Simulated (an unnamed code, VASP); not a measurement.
# Pb (Pb(100) film of 2 layers) in two plane-wave programs

Aim: how closely do two programs agree when they are given the same cell, functional and k mesh? Of the first pair: The structure shown is the start of the unnamed-code relaxation below; VASP solves that cell, so the two are compared at the walk's first step.

Calculated with the unnamed code; plane waves, with VASP 6.6.1 beside it; PBEsol.

## (1) The structure

The cell holds 2 atoms: 2 Pb. Cell: a = 3.500 Å, b = 3.500 Å, c = 28.750 Å, α = 90.0°, β = 90.0°, γ = 90.0°. It derives from Pb. Vacuum lies along c. The height across the vacuum is the one that the program set for its solve, not the one typed.

## (2) the unnamed code: relaxation, PBEsol

The unnamed code runs on its PAW soft_1 files.

The two programs are compared at the cell with which this relaxation starts, whose forces are those of its first step.

Contents of input.yaml:

```yaml
crystal:
  lattice:
    - [3.50018, 0.0, 0.0]
    - [0.0, 3.50018, 0.0]
    - [0.0, 0.0, 13.475]
  atoms:
    - { symbol: Pb, position: [0.0, 0.0, 0.40816327] }
    - { symbol: Pb, position: [0.5, 0.5, 0.59183673] }
  periodic: [true, true, false]
kpoints:
  mp_grid: { grid: [6, 6, 1] }
hamiltonian:
  xc: pbesol
  pseudopotentials: { kind: paw, paw: { folder: soft_1 }, xc_functional: pbe }
scf:
  occupations: { method: gaussian, width: 0.1 }
output:
  forces: true
  stress: true
  eigenvalues: true
relax:
  adjacent_minimum: "off"
  f_tol: 0.05
  max_steps: 80
  cell: { stress_2d_tol: 0.02 }
```

Command:

```sh
> dft run input.yaml --threads 8 --pin off --max-ram 20480MiB --backend cpu --events-out ev --progress --plain --runs-dir out
```

Numbers of over 12 decimals in the logs are rounded to 6 here.

Output:

```text
Warning: crystal.periodic: the lattice vector that does not repeat stood 0.000° off the slab's normal, 13.475 Å along it as the deck builds it. The run solves the slab on a vector along the normal, 28.750 Å long, with every atom where it was (on the deck's vector they left 11.00 Å outside them, and the widest stretch free of ions among them is 2.47 Å). A fractional position that the run reports is one of the run's ce [...]
The last accepted step is kept in <dir> (removed where the run ends without a failure and the disk answers)
crystal.periodic: the lattice vector that does not repeat stood 0.000° off the slab's normal, 13.475 Å along it as the deck builds it. The run solves the slab on a vector along the normal, 28.750 Å long, with every atom where it was (on the deck's vector they left 11.00 Å outside them, and the widest stretch free of ions among them is 2.47 Å). A fractional position that the run reports is one of the run's cell, which [...]
Engine: dft, aarch64-unknown-linux-gnu
Pseudopotentials: kind: paw
Pseudopotential: Pb, paw, valence charge 14, recommended cutoff 420 eV (normal), soft_1/Pb.paw
Functional definition: PBEsol
  exchange = pbesol_x
  correlation = pbesol_c
Crystal: 2 atoms, lattice volume = 352.224 Å³
Basis set: ecut = 420 eV, 6853 PW (Γ), exchange–correlation on 48×48×400 points (8 copies of the dense FFT grid, shifted against one another)
Bands: 18, of which v1, the nominal top of the filled ones, is band 14 counted from 1 (13 counted from 0)
Symmetry: 16 space group operations
Space group: P4/nmm (ITA 129), of the structure as read, at distance tolerance 7.1e-5 Å
k-points: 10 of 36
Non-local potential: Pb, projectors of the file, l = 0: 2, l = 1: 2, l = 2: 2, l = 3: 1
PAW form: soft (Blöchl's): semilocal exchange-correlation on the pseudo side does not see the compensation charge
PAW frozen core: Pb, regenerated for the run's functional, and the local potential with it (the file was generated under x = pbe(κ = 0.804, μ = 0.219515), c = pbe(β = 0.066725))
PAW one-centre angular grid: Pb, 590 points (default); XC on 64 Gauss nodes
Initial density: superposition of atomic densities (neutral atoms: chi_scale 0, normalization atom)
Initial wavefunctions: pseudopotential atomic-orbital guess
Functional: x = pbesol(κ = 0.804, μ = 0.123457), c = pbesol(β = 0.046)
iter 1 solved again at ethr=1.07e-3 eV; its pass at ethr=3.10e-3 eV (dr2=2.99e-1 eV) is discarded
SCF iter   1: F=—  HF=-23513.775640 eV  |F-HF|=—  |Δ(HF+E_count)|=         —  Δρ=4.78e-3  dr2=3.09e-1  ethr=1.07e-3  ⟨swp⟩=1.1  Hψ=1702  notcnv=0
preconditioner: auto → LDOS  [metal: Δε(μ)=0.100 eV  Ē_g=15.922 eV  σ=0.100 eV  W_gap=0.49  n_scr=16 (ndim 8)  ℏωp=10.5 eV  f_vac=0.738  D(μ)=1.89/eV (n_scr^D=8)  β→1.0]
SCF iter   2: F=—  HF=-23513.696573 eV  |F-HF|=—  |Δ(HF+E_count)|=   7.91e-2  Δρ=2.67e-3  dr2=4.38e-2  ethr=1.07e-3  ⟨swp⟩=4.3  Hψ=419  notcnv=0
SCF iter   3: F=—  HF=-23513.693925 eV  |F-HF|=—  |Δ(HF+E_count)|=   2.65e-3  Δρ=2.05e-3  dr2=2.42e-2  ethr=1.57e-4  ⟨swp⟩=3.0  Hψ=407  notcnv=0
[...]
SCF iter   3: F=—  HF=-23513.782296 eV  |F-HF|=—  |Δ(HF+E_count)|=   2.48e-4  Δρ=1.35e-4  dr2=1.90e-4  ethr=4.00e-6  ⟨swp⟩=3.0  Hψ=378  notcnv=0
SCF iter   4: F=—  HF=-23513.782239 eV  |F-HF|=—  |Δ(HF+E_count)|=   5.64e-5  Δρ=3.95e-5  dr2=2.25e-5  ethr=6.77e-7  ⟨swp⟩=3.3  Hψ=392  notcnv=0
SCF iter   5: F=—  HF=-23513.782237 eV  |F-HF|=—  |Δ(HF+E_count)|=   2.32e-6  Δρ=1.77e-5  dr2=1.49e-6  ethr=8.03e-8  ⟨swp⟩=3.5  Hψ=366  notcnv=0
SCF iter   6: F=-23513.782237 eV  HF=-23513.782237 eV  |F-HF|=4.91e-8  |Δ(HF+E_count)|=   4.35e-7  Δρ=3.54e-6  dr2=1.25e-7  ethr=7.14e-10  ⟨swp⟩=8.9  Hψ=1389  notcnv=0
SCF 3 converged in 6 iterations: F = -23513.782237 eV  dr2 = 1.25e-7
relax step   3: F+E_penalty+E_count = -23513.78223674 eV  Δ(F+E_penalty+E_count) = -2.608e-2 eV  max|allowed force component| = 5.296e-2 eV/Å  Δτ_max = 0.0613 Å  P = -0.627 N/m  Ω = 340.944 Å³  energy of the carried Pulay correction = +3.296e-4 eV  fix = [c, alpha, beta]  reactions: c +0.000 N/m  (6 SCF iters, dr2 threshold 2.00e-7 eV, accepted)
[...]
relax step   4: F+E_penalty+E_count = -23513.78645002 eV  Δ(F+E_penalty+E_count) = -4.213e-3 eV  max|allowed force component| = 2.349e-2 eV/Å  Δτ_max = 0.0012 Å  P = -0.290 N/m  Ω = 336.767 Å³  energy of the carried Pulay correction = +4.564e-4 eV  fix = [c, alpha, beta]  reactions: c +0.000 N/m  (5 SCF iters, dr2 threshold 2.00e-7 eV, accepted)
[...]
relax step   5: F+E_penalty+E_count = -23513.78760131 eV  Δ(F+E_penalty+E_count) = -1.151e-3 eV  max|allowed force component| = 1.091e-3 eV/Å  Δτ_max = 0.0013 Å  P = +0.001 N/m  Ω = 333.370 Å³  energy of the carried Pulay correction = +5.614e-4 eV  fix = [c, alpha, beta]  reactions: c +0.000 N/m  (5 SCF iters, dr2 threshold 1.35e-7 eV, accepted)
[...]
relax step   6: F+E_penalty+E_count = -23513.78705876 eV  Δ(F+E_penalty+E_count) = +5.425e-4 eV  max|allowed force component| = 1.061e-3 eV/Å  Δτ_max = 0.0000 Å  P = -0.002 N/m  Ω = 333.370 Å³  fix = [c, alpha, beta]  reactions: c +0.000 N/m  stress off target by 1.88e-3 N/m on what of the cell is left free  SCF on the basis re-selected at this cell (its energy is not comparable with the rows above)  (7 SCF iters)
basis re-selected at this cell: Δ(F+E_penalty+E_count) = +5.425e-4 eV, ΔP = -0.002 N/m vs the last step (what re-selecting the basis moved, of the pressure what is left beyond the Pulay correction that the steps carried, after the strain that the cell walked since its last selection, with what the two solves' SCF thresholds leave and, on support functions, any second-order correction that the steps lacked; it is no m [...]
SCF converged after 7 iterations
Free energy (F): -23513.787059 eV
Harris-Foulkes:  -23513.787059 eV  (|F-HF|=3.27e-11)
Internal energy: -23513.778183 eV  (E = F + TS)
E sigma→0 (E₀):  -23513.782621 eV
Entropy (-TS):   -0.008875 eV (-4.438 meV/atom)
Fermi energy:    -3.742899 eV
--- Per-component energies (eV) ---
  E_band       = -487.108845
  E_kinetic    = 586.736381
  E_local      = -37121.922521  (includes V_loc(G=0)·N_el)
  E_nonlocal   = 614.325731
  E_hartree    = 18124.984090
  E_xc         = -407.926180
  E_vxc        = -275.563349  (∫ρ·V_xc dr)
  E_paw        = -20485.623314  (= ΣΔE_a)
  E_vpaw       = -540.653233  (= ΣTr[D̂ρ^β])
  E_aug_tail   = -0.000016  (compensation charges beyond the density's cutoff)
  E_ewald      = 15175.523305
  E_core_change = 0.124340  (= ΣΔE_core)
  E_smearing   = -0.008875  (= −TS)
  E_closure    = -0.000000  (closes the sum)
  Σ components = -23513.787059   (vs F -23513.787059, Δ=0.00e0)
--- Forces (eV/Å), atoms counted from 1 ---
  atom   1  Pb     0.00000000     0.00000000     0.00106134
  atom   2  Pb     0.00000000     0.00000000    -0.00106134
  max |Σ_I F_I| component: 4.14e-25 eV/Å
--- 2D stress c σ (N/m, compression-positive) ---
       -0.001883       0.000000       0.000000
        0.000000      -0.001883       0.000000
        0.000000       0.000000       0.000000
  P = ½ c Tr σ = -0.0019 N/m
--- Band table (eV; the first three rows and the last of 10) ---
  k-point 0: bands = [... 10 lower, -15.3395, -12.2602, -5.8481, -2.0523, -0.6619 (-0.6619°), -0.6619 (-0.6619°), -0.3047, 0.1315]
  k-point 1: bands = [... 10 lower, -14.9536, -12.0084, -5.4872, -3.8290, -1.2617 (-1.2618°), -0.5980 (-0.5981°), -0.2376, 0.1804]
  k-point 2: bands = [... 10 lower, -13.8258, -11.5411, -6.5924, -5.1398, -3.1198, -0.7117, 0.9252, 1.0608]
  k-point 9: bands = [... 10 lower, -10.2381, -10.2381, -6.4351, -6.4351, -3.3712, -3.3712, -2.2169, -2.2169]
  ° read free of the cell's end (the report's vacuum.weakly_bound_levels)
--- Relaxed structure (5 steps of the walk, 5 accepted, 1 SCFs on fresh bases) ---
  F+E_penalty+E_count = -23513.78705876 eV   max|allowed force component| = 1.061e-3 eV/Å   (the final SCF, on the basis selected at the relaxed cell)
  cell:  # Å, volume = 333.3700 Å³
    - [3.405214, 0, 0.0]
    - [0, 3.405214, 0.0]
    - [0.0, 0.0, 28.749999747]
  atoms:
    - { symbol: Pb, position: [0.0, 0.0, 0.194148] }
    - { symbol: Pb, position: [0.500000, 0.500000, 0.274548] }
```

Elapsed: 4.7 s, on 8 threads of Arm Neoverse V2, shared host; peak memory 0.59 GiB.

## (3) VASP: single point, PBEsol, start cell, pair 1

The same cell, functional, mesh and smearing now go to VASP, with its own data sets.

Lines of VASP's logs that name or quote its potential files are left out.

Contents of INCAR:

```
SYSTEM = Pb
PREC = Accurate
ENCUT = 400
EDIFF = 1E-06
NELM = 120
ISMEAR = 0
SIGMA = 0.1
LREAL = .FALSE.
ALGO = Normal
GGA = PS
NBANDS = 20
LORBIT = 11
LWAVE = .FALSE.
LCHARG = .FALSE.
ISIF = 2
LDIPOL = .TRUE.
IDIPOL = 3
DIPOL = 0.5 0.5 0.234
LVHAR = .TRUE.
LASPH = .TRUE.
GGA_COMPAT = .FALSE.
NELMDL = -8
KPAR = 2
```

Contents of POSCAR:

```
Pb
1.0
    3.5001800000      0.0000000000      0.0000000000
    0.0000000000      3.5001800000      0.0000000000
    0.0000000000      0.0000000000     28.7500000000
Pb
2
Direct
    0.0000000000      0.0000000000      0.1913043478
    0.5000000000      0.5000000000      0.2773913043
```

Contents of KPOINTS:

```
Automatic mesh
0
Gamma
6 6 1
0 0 0
```

The projector-augmented-wave data sets are Pb_d (PBE family, release 64).

Command:

```sh
> mpirun -np 2 vasp_std
```

Output:

```text
[banner, memory and clock lines left out]
running    2 mpi-ranks, on    1 nodes
 distrk:  each k-point on    1 cores,    2 groups
 distr:  one band on    1 cores,    1 groups

 POSCAR found type information on POSCAR Pb
 POSCAR found :  1 types and       2 ions
|                                                                             |
|               ----> ADVICE to this user running VASP <----                  |
|                                                                             |
|     You enforced a specific xc type in the INCAR file but a different       |
|     [... a line on the potential file left out ...]
|     I HOPE YOU KNOW WHAT YOU ARE DOING!                                     |
|                                                                             |

 LDA part: xc-table for (Slater+PW92), standard interpolation
 POSCAR, INCAR and KPOINTS ok, starting setup
 FFT: planning ... GRIDC
 FFT: planning ... GRID_SOFT
 FFT: planning ... GRID
 WAVECAR not read
 entering main loop
       N       E                     dE             d eps       ncg     rms          rms(c)
DAV:   1     0.248922521496E+03    0.24892E+03   -0.10331E+04   456   0.873E+02
DAV:   2     0.131587521469E+02   -0.23576E+03   -0.23259E+03   432   0.325E+02
DAV:   3    -0.673300123833E+01   -0.19892E+02   -0.19822E+02   480   0.128E+02
DAV:   4    -0.742095958733E+01   -0.68796E+00   -0.68735E+00   444   0.337E+01
DAV:   5    -0.745229467319E+01   -0.31335E-01   -0.31334E-01   548   0.563E+00
DAV:   6    -0.745297299959E+01   -0.67833E-03   -0.67833E-03   512   0.922E-01
DAV:   7    -0.745300465485E+01   -0.31655E-04   -0.31655E-04   596   0.145E-01
DAV:   8    -0.745300505218E+01   -0.39733E-06   -0.39762E-06   424   0.148E-02    0.927E-01
DAV:   9    -0.739371600895E+01    0.59289E-01   -0.63272E-02   408   0.243E+00    0.559E-01
DAV:  10    -0.736265498006E+01    0.31061E-01   -0.71151E-02   424   0.199E+00    0.211E-01
DAV:  11    -0.735869971194E+01    0.39553E-02   -0.67856E-03   488   0.750E-01    0.567E-02
DAV:  12    -0.735876362982E+01   -0.63918E-04   -0.65640E-04   444   0.168E-01    0.391E-02
DAV:  13    -0.735898357960E+01   -0.21995E-03   -0.95746E-04   436   0.109E-01    0.187E-02
DAV:  14    -0.735953795213E+01   -0.55437E-03   -0.18836E-04   404   0.509E-02    0.103E-02
DAV:  15    -0.735971933054E+01   -0.18138E-03   -0.48747E-05   412   0.281E-02    0.583E-03
DAV:  16    -0.735984077959E+01   -0.12145E-03   -0.22198E-05   416   0.209E-02    0.335E-03
DAV:  17    -0.735988516745E+01   -0.44388E-04   -0.54322E-06   340   0.104E-02    0.176E-03
DAV:  18    -0.735994245559E+01   -0.57288E-04   -0.66321E-06   340   0.948E-03    0.121E-03
DAV:  19    -0.735997246492E+01   -0.30009E-04   -0.15839E-06   340   0.118E-02    0.104E-03
DAV:  20    -0.735998272162E+01   -0.10257E-04   -0.83266E-07   332   0.755E-03    0.492E-04
DAV:  21    -0.735999194805E+01   -0.92264E-05   -0.43419E-07   324   0.331E-03    0.212E-04
DAV:  22    -0.735999563979E+01   -0.36917E-05   -0.17246E-07   312   0.167E-03    0.109E-04
DAV:  23    -0.735999652434E+01   -0.88455E-06   -0.22437E-08   304   0.821E-04
   1 F= -.73599965E+01 E0= -.73546182E+01  d E =-.107567E-01
```

Parts of OUTCAR (step 3):

```text
ion  position               nearest neighbor table
   1  0.000  0.000  0.191-   2 3.50   2 3.50   2 3.50   2 3.50
   2  0.500  0.500  0.277-   1 3.50   1 3.50   1 3.50   1 3.50

  LATTYP: Found a simple tetragonal cell.
 ALAT       =     3.5001800000
 C/A-ratio  =     8.2138632870

 Subroutine GETGRP returns: Found 16 space group operations
 (whereof  8 operations were pure point group operations)

The static configuration has the point symmetry C_4v.
 The point group associated with its full space group is D_4h.

 Found     10 irreducible k-points:

   k-points           NKPTS =     10   k-points in BZ     NKDIM =     10   number of bands    NBANDS=     20

   dimension x,y,z NGX =    24 NGY =   24 NGZ =  192
   dimension x,y,z NGXF=    48 NGYF=   48 NGZF=  384

   ENCUT  =  400.0 eV  29.40 Ry    5.42 a.u.   5.71  5.71 46.88*2*pi/ulx,y,z

   NELECT =      28.0000    total number of electrons

 k-points in reciprocal lattice and weights: Automatic mesh
   0.00000000  0.00000000  0.00000000       0.028
   0.16666667  0.00000000  0.00000000       0.111
   0.33333333  0.00000000  0.00000000       0.111
   0.50000000  0.00000000  0.00000000       0.056
   0.16666667  0.16666667  0.00000000       0.111
   0.33333333  0.16666667  0.00000000       0.222
   0.50000000  0.16666667  0.00000000       0.111
   0.33333333  0.33333333  0.00000000       0.111
   0.50000000  0.33333333  0.00000000       0.111
   0.50000000  0.50000000  0.00000000       0.028

 dipolmoment           0.000000      0.000000      0.000005 electrons x Angstroem

 average (electrostatic) potential at core
       1 -99.1194       2 -99.1194

 E-fermi :  -1.6730

 k-point     1 :       0.0000    0.0000    0.0000
  band No.  band energies     occupation
    ...
      9     -18.6632      2.00000
     10     -18.6632      2.00000
     11     -12.7112      2.00000
     12     -10.3001      2.00000
     13      -3.7790      2.00000
     14      -0.3398      0.00000
     15       1.2558      0.00000
     16       1.2558      0.00000
     17       1.5598      0.00000
     18       1.9396      0.00000
    ...

 k-point     2 :       0.1667    0.0000    0.0000
  band No.  band energies     occupation
    ...
     10     -18.6596      2.00000
     11     -12.3696      2.00000
     12     -10.0746      2.00000
     13      -3.4518      2.00000
     14      -1.7384      1.64554
     15       0.4783      0.00000
     16       0.9900      0.00000
     17       1.6325      0.00000
     18       1.9916      0.00000
     19       2.3198      0.00000
    ...

 k-point     3 :       0.3333    0.0000    0.0000
  band No.  band energies     occupation
    ...
     10     -18.6665      2.00000
     11     -11.3868      2.00000
     12      -9.6447      2.00000
     13      -4.2510      2.00000
     14      -3.1709      2.00000
     15      -1.3248      0.00000
     16       0.8733      0.00000
     17       2.6568      0.00000
     18       2.8199      0.00000
     19       2.9646      0.00000
    ...

  Total       -1.5277896     -1.5277896     -1.6470141      0.0000000      0.0000000      0.0000000
  in kB       -6.9495316     -6.9495316     -7.4918538      0.0000000      0.0000000      0.0000000
  external PRESSURE =      -7.1303057 kB  Pullay stress =       0.0000000 kB

  energy-cutoff  :      400.00
  volume of cell :      352.22
      direct lattice vectors                 reciprocal lattice vectors
     3.500180000  0.000000000  0.000000000     0.285699593  0.000000000  0.000000000
     0.000000000  3.500180000  0.000000000     0.000000000  0.285699593  0.000000000
     0.000000000  0.000000000 28.750000000     0.000000000  0.000000000  0.034782609

 POSITION                                       TOTAL-FORCE (eV/Angst)
 -----------------------------------------------------------------------------------
      0.00000      0.00000      5.50000         0.000000      0.000000      0.653067
      1.75009      1.75009      7.97500         0.000000      0.000000     -0.653067
 -----------------------------------------------------------------------------------
    total drift:                                0.000000      0.000000      0.000067

  FREE ENERGIE OF THE ION-ELECTRON SYSTEM (eV)
  ---------------------------------------------------
  free  energy   TOTEN  =        -7.3599965243 eV

  energy  without entropy=       -7.3492398054  energy(sigma->0) =       -7.35461816

 vacuum level on the upper side and lower side of the slab         1.895         1.895

 total charge
# of ion       s       p       d       tot
------------------------------------------
    1        1.396   0.711   9.800  11.907
    2        1.396   0.711   9.800  11.907
--------------------------------------------------
tot          2.791   1.423  19.600  23.814

[... 3 further parts left out ...]
```

The run ends at a pressure of -0.71 GPa, with forces up to 0.65 eV/Å.

## (4) Comparison

Known differences besides the potentials themselves: the unnamed code cuts the interaction across the vacuum, VASP repeats the sheet with a dipole correction (LDIPOL); the cutoff is 420 eV in the unnamed code and 400 eV in VASP; the unnamed code makes its cores anew for this functional, VASP keeps those of its PBE data sets. Total energies have different zeros and are not compared.

Forces (eV/Å; atoms numbered as in POSCAR):

```
atom       unnamed x, y, z          VASP x, y, z
 Pb1   0.000, 0.000, 0.654   0.000, 0.000, 0.653
 Pb2  0.000, 0.000, -0.654  0.000, 0.000, -0.653
```

The forces differ by 0.6 meV/Å r.m.s., which is 0.2 % of the r.m.s. force of 0.377 eV/Å (both taken over all components). Where the cell holds vacuum, a pressure given here is an average over it and none of the material.

## (5) the unnamed code: relaxation, PBEsol

This run makes the geometry at which the two programs are then compared.

The structure compared here is the end of the unnamed-code relaxation.

This is the run of step 2 again, met here at its other cell.

[end of part 1 of 2]

[Lines on the potential files, build, host, timing and source positions are cut from VASP's logs without a mark.]

[Logs are printed without paths, hosts, clocks, repeated set-up lines and the standing remarks that a program may print on its own settings, such as how far it seeks lower states.]

[Hosts, paths, dates, database ids (printed as entryN), source tags and the programs' standing remarks are cut or masked in the printed files.]
